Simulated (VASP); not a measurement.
# Ni3Se2: melt and quench, part 8 of 10

Aim: melt Ni3Se2, cool it fast and look at the structure left behind. The start is a cell from a database of measured crystal structures.

VASP 6.6.1, plane waves and PAW; the level of theory is named at each step.

So far. Step 2 (Relax the host): The run ended after 16 ionic steps, 0.081 eV below its first step, once forces and stress met EDIFFG = -0.02. Step 3 (Relax the host again, on a new basis): The start already met the threshold, so nothing moved.

The database entry behind the starting cell has ideal inner coordinates that were not refined, so it need not match the best structure at ambient conditions.

## 7. Relax the last frame

Level of this step: PBEsol, no spin polarisation; plane waves and PAW (Se, Ni) (VASP).

Relaxing the last frame removes the thermal motion and shows the structure under it.

Contents of INCAR:

```
SYSTEM = Ni3Se2
PREC = Normal
ENCUT = 300
EDIFF = 1E-05
NELM = 120
ISMEAR = 0
SIGMA = 0.05
LREAL = Auto
ALGO = Fast
GGA = PS
LORBIT = 11
LWAVE = .FALSE.
LCHARG = .FALSE.
NCORE = 4
IBRION = 2
NSW = 60
ISIF = 2
EDIFFG = -0.03
POTIM = 0.4
MAXMIX = 40
ISYM = 0
```

Contents of POSCAR:

```
Ni3Se2
1.0
    6.0950970500      3.5190059200      4.8604972900
   -6.0950970500      3.5190059200      4.8604972900
    0.0000000000     -7.0380118500      4.8604972900
Se Ni
16 24
Direct
    0.2802643500      0.3479012300      0.3862587000
    0.3434635800      0.3083865500      0.7850141300
    0.2890876800      0.9304398700      0.3615553400
    0.4716902100      0.9442583100      0.8609595700
    0.9185861400      0.4557079500      0.4195519900
    0.8551492400      0.4044071100      0.9598112600
    0.8631670900      0.8255407800      0.4538747700
    0.8080153500      0.7512738200      0.8526581200
    0.0386000500      0.0105125000      0.0270449500
    0.0250322900      0.1147198600      0.6431506100
    0.1403847700      0.6338068200      0.1575950000
    0.1428338700      0.7075882200      0.6691146800
    0.5793484500      0.1161781000      0.1704295000
    0.6479461500      0.1465525200      0.5522191500
    0.5170665600      0.5740521300      0.9947570900
    0.5786767500      0.6277312800      0.4244255500
    0.2669374600      0.4570359100      0.9853018600
    0.3123856100      0.6003823800      0.5076453700
    0.9318807200      0.9576778200      0.2540577500
    0.1943043500      0.9504267900      0.7888473400
    0.7048757600      0.4188122900      0.2741011900
    0.4996091000      0.3715373800      0.5568531400
    0.6418803300      0.8620804100      0.3016438100
    0.3725799200      0.6966403100      0.8009960200
    0.3444301900      0.1444389200      0.9869235900
    0.2989892200      0.1291915200      0.5508400600
    0.2800893300      0.8593941200      0.0650446500
    0.4983195300      0.8944352800      0.5795902900
    0.8373540100      0.1880465200      0.1097425000
    0.8073514900      0.3591752600      0.6450680600
    0.6995524200      0.9262471200      0.0187489200
    0.6216214500      0.6182190700      0.6910687700
    0.1691448900      0.1517256100      0.2327266800
    0.0489920000      0.2409804000      0.8859843900
    0.3936670400      0.5666509800      0.2301851200
    0.0441011400      0.6304756200      0.9021552600
    0.8903952800      0.1961844200      0.3986864600
    0.7910701400      0.9566794000      0.6821301600
    0.8666386900      0.6941134700      0.1385877400
    0.6060379900      0.3744896900      0.8464812900
```

Contents of KPOINTS:

```
Automatic mesh
0
Gamma
2 2 2
0 0 0
```

The projector-augmented-wave data sets are Se and Ni (PBE family, release 64).

On the command line:

```console
mpirun -np 4 vasp_std
```

The program printed:

```text
[banner, memory and clock lines left out]
running    4 mpi-ranks, on    1 nodes
[...]
[... a notice as in an earlier step ...]

 LDA part: xc-table for (Slater+PW92), standard interpolation
 POSCAR, INCAR and KPOINTS ok, starting setup
[...]
entering main loop
       N       E                     dE             d eps       ncg     rms          rms(c)
DAV:   1     0.232117683745E+04    0.23212E+04   -0.10013E+05  3216   0.128E+03
DAV:   2     0.101902854777E+03   -0.22193E+04   -0.21382E+04  3216   0.357E+02
DAV:   3    -0.202402362922E+03   -0.30431E+03   -0.27790E+03  3427   0.145E+02
DAV:   4    -0.227701274567E+03   -0.25299E+02   -0.24222E+02  3696   0.400E+01
[...]
RMM:  22    -0.208429343786E+03    0.33940E-03   -0.69871E-04  3216   0.909E-02    0.749E-02
RMM:  23    -0.208429348572E+03   -0.47864E-05   -0.27352E-04  3402   0.369E-02    0.591E-02
RMM:  24    -0.208429340768E+03    0.78048E-05   -0.79733E-05  2893   0.270E-02
   1 F= -.20842934E+03 E0= -.20840759E+03  d E =-.208429E+03
[... from here on, the cycles between the ionic steps are left out ...]
   2 F= -.20866589E+03 E0= -.20864424E+03  d E =-.236545E+00
   6 F= -.20950341E+03 E0= -.20948086E+03  d E =-.233746E+00
  11 F= -.21033200E+03 E0= -.21031047E+03  d E =-.289853E+00
  16 F= -.21102123E+03 E0= -.21099801E+03  d E =-.192674E+00
  21 F= -.21150424E+03 E0= -.21148207E+03  d E =-.226240E+00
  26 F= -.21188340E+03 E0= -.21186260E+03  d E =-.799445E-01
  31 F= -.21212355E+03 E0= -.21210251E+03  d E =-.107680E+00
  36 F= -.21231767E+03 E0= -.21230023E+03  d E =-.314191E-01
  41 F= -.21237899E+03 E0= -.21236177E+03  d E =-.203968E-01
  46 F= -.21240370E+03 E0= -.21238718E+03  d E =-.110988E-01
  51 F= -.21241946E+03 E0= -.21240415E+03  d E =-.561098E-02
  56 F= -.21243052E+03 E0= -.21241536E+03  d E =-.358531E-02
  59 F= -.21243581E+03 E0= -.21242007E+03  d E =-.482931E-02
  60 F= -.21243713E+03 E0= -.21242124E+03  d E =-.131847E-02
 trial-energy change:   -0.001318  1 .order   -0.001196   -0.001589   -0.000803
 step:   1.1494(harm=  1.6179)  dis= 0.00995  next Energy=  -212.437315 (dE=-0.150E-02)
```

Wall time 31 min (4 MPI ranks of AMD EPYC 9R14 (Zen 4), shared host); peak memory 0.7 GiB.

From OUTCAR (step 7):

```text
 k-point     1 :       0.0000    0.0000    0.0000
  band No.  band energies     occupation
    ...
    164       6.3471      2.00000
    165       6.3933      2.00000
    166       6.4479      1.99944
    167       6.4828      1.98624
    168       6.5838      0.69301
    169       6.6380      0.05383
    170       6.6904      0.00065
    171       6.7102      0.00007
    172       6.8037      0.00000
    173       6.8545      0.00000
    ...

  Total      -10.3145394    -12.3686300    -14.9843405     -1.1902181      7.1336762      1.4267234
  in kB      -26.4196976    -31.6810525    -38.3809427     -3.0486289     18.2722234      3.6544144
  external PRESSURE =     -32.1605643 kB  Pullay stress =       0.0000000 kB

 POSITION                                       TOTAL-FORCE (eV/Angst)
 -----------------------------------------------------------------------------------
     -0.59933     -0.57684      4.52000         0.014395     -0.035967     -0.041062
      0.11453     -3.32037      7.03296        -0.001363      0.001838      0.017581
     -3.19543      1.98662      8.09362        -0.019326     -0.012154      0.011566
     -2.81337     -1.59568     11.35359         0.016802     -0.010523     -0.014152
      3.28969      1.77269      7.98396        -0.007192     -0.009907      0.043272
      2.72728     -2.00520     10.45028         0.016355      0.010356     -0.001722
      0.01194      2.99434     10.00307        -0.006489      0.029968      0.005129
      0.10514     -0.24466     11.68849        -0.000626     -0.010810     -0.011032
      0.05638      0.22111      0.83738        -0.033205      0.064852     -0.009399
     -0.37945     -4.11232      3.69212         0.005915     -0.011029     -0.001499
     -3.34622      1.74571      4.24137         0.015634     -0.013072      0.023599
     -3.42891     -1.55682      7.64133         0.004048     -0.016627     -0.007069
      2.55952      1.65933      4.51901         0.008661      0.004696      0.007656
      2.58231     -1.43415      6.52344         0.014480      0.023900     -0.041787
[...]
-----------------------------------------------------------------------------------
    total drift:                               -0.020364     -0.011705      0.035682

  FREE ENERGIE OF THE ION-ELECTRON SYSTEM (eV)
  ---------------------------------------------------
  free  energy   TOTEN  =      -212.4371293772 eV

  energy  without entropy=     -212.4053478569  energy(sigma->0) =     -212.42123862

[... 1 part as in an earlier step ...]

[... 15 further parts left out ...]
[key lines of the parts left out:]
E-fermi :   6.5698
```

Step by step (22 of 60):

```
step  energy less that of the first step (eV)  largest force (eV/Å)
   1                                   0.0000                0.8417
   4                                  -0.6054                0.5727
   7                                  -1.2835                0.6625
   9                                  -1.6128                0.7879
  12                                  -2.0575                0.4991
  15                                  -2.3992                0.6631
  18                                  -2.7948                0.4508
  21                                  -3.0749                0.5536
  23                                  -3.2503                0.4903
  26                                  -3.4541                0.3199
  29                                  -3.5865                0.3611
  32                                  -3.7645                0.2441
  35                                  -3.8569                0.2625
  38                                  -3.9251                0.1071
  40                                  -3.9442                0.0929
  43                                  -3.9505                0.1183
  46                                  -3.9744                0.0719
  49                                  -3.9845                0.0668
  52                                  -3.9939                0.0482
  54                                  -3.9973                0.0542
  57                                  -4.0016                0.0903
  60                                  -4.0078                0.0735
```

The atoms that moved most (Å):

```
atom      dx      dy      dz  length
Ni23  -0.873   0.205   0.956   1.311
Ni37   0.822  -0.177  -0.420   0.940
Ni19   0.718   0.303  -0.501   0.927
 Se5   0.468  -0.111  -0.735   0.879
Ni18  -0.169   0.502   0.695   0.874
 Se3   0.714   0.240   0.409   0.857
Ni39  -0.026   0.220  -0.799   0.829
Ni33   0.603  -0.460   0.028   0.759
```

The relaxed structure:

```
Se Ni
1.0
     6.09510    3.51901    4.86050
    -6.09510    3.51901    4.86050
     0.00000   -7.03801    4.86050
Se Ni
16 24
Direct
  0.23350 0.33183 0.36462
  0.33446 0.31567 0.79684
  0.38702 0.91128 0.36688
  0.47227 0.93385 0.92978
  0.90136 0.36163 0.37962
  0.84544 0.39798 0.90662
  0.82881 0.82685 0.40238
  0.79864 0.78138 0.82477
  0.07252 0.06327 0.03648
  0.02731 0.08957 0.64274
  0.09905 0.64805 0.12551
  0.16902 0.73159 0.67151
  0.59847 0.17854 0.15274
  0.59129 0.16762 0.58323
  0.53563 0.55579 0.01876
  0.60220 0.56815 0.44978
  0.25504 0.45751 0.01187
  0.36994 0.68573 0.50779
  0.97078 0.87875 0.19097
  0.21316 0.97274 0.80202
  0.69488 0.43154 0.22364
  0.42257 0.40219 0.55141
  0.64550 0.00896 0.34783
  0.34476 0.70163 0.87382
  0.33711 0.15915 0.01743
  0.28447 0.14059 0.55852
  0.26427 0.86748 0.10288
  0.47175 0.92820 0.65346
  0.86908 0.21950 0.12295
  0.83926 0.27834 0.64383
  0.72435 0.94111 0.04700
  0.58033 0.66270 0.70862
  0.19883 0.08241 0.27821
  0.07341 0.27056 0.86080
  0.41462 0.48770 0.26162
  0.03288 0.60277 0.86248
  0.92065 0.09153 0.38660
  0.77640 0.97134 0.63471
  0.82012 0.65189 0.06290
  0.60038 0.38674 0.78820
```

The run used up its steps with a largest force of 0.07 eV/Å at its last finished step, so it is continued.

(Continued in part 9 of 10.)

[Lines on the potential files, build, host, timing and source positions are cut from VASP's logs without a mark.]

[Logs are printed without paths, hosts, clocks, repeated set-up lines and the standing remarks that a program may print on its own settings, such as how far it seeks lower states.]

[Hosts, paths, dates, database ids (printed as entryN), source tags and the programs' standing remarks are cut or masked in the printed files.]

[Runs that stopped without an error message from VASP are left out.]
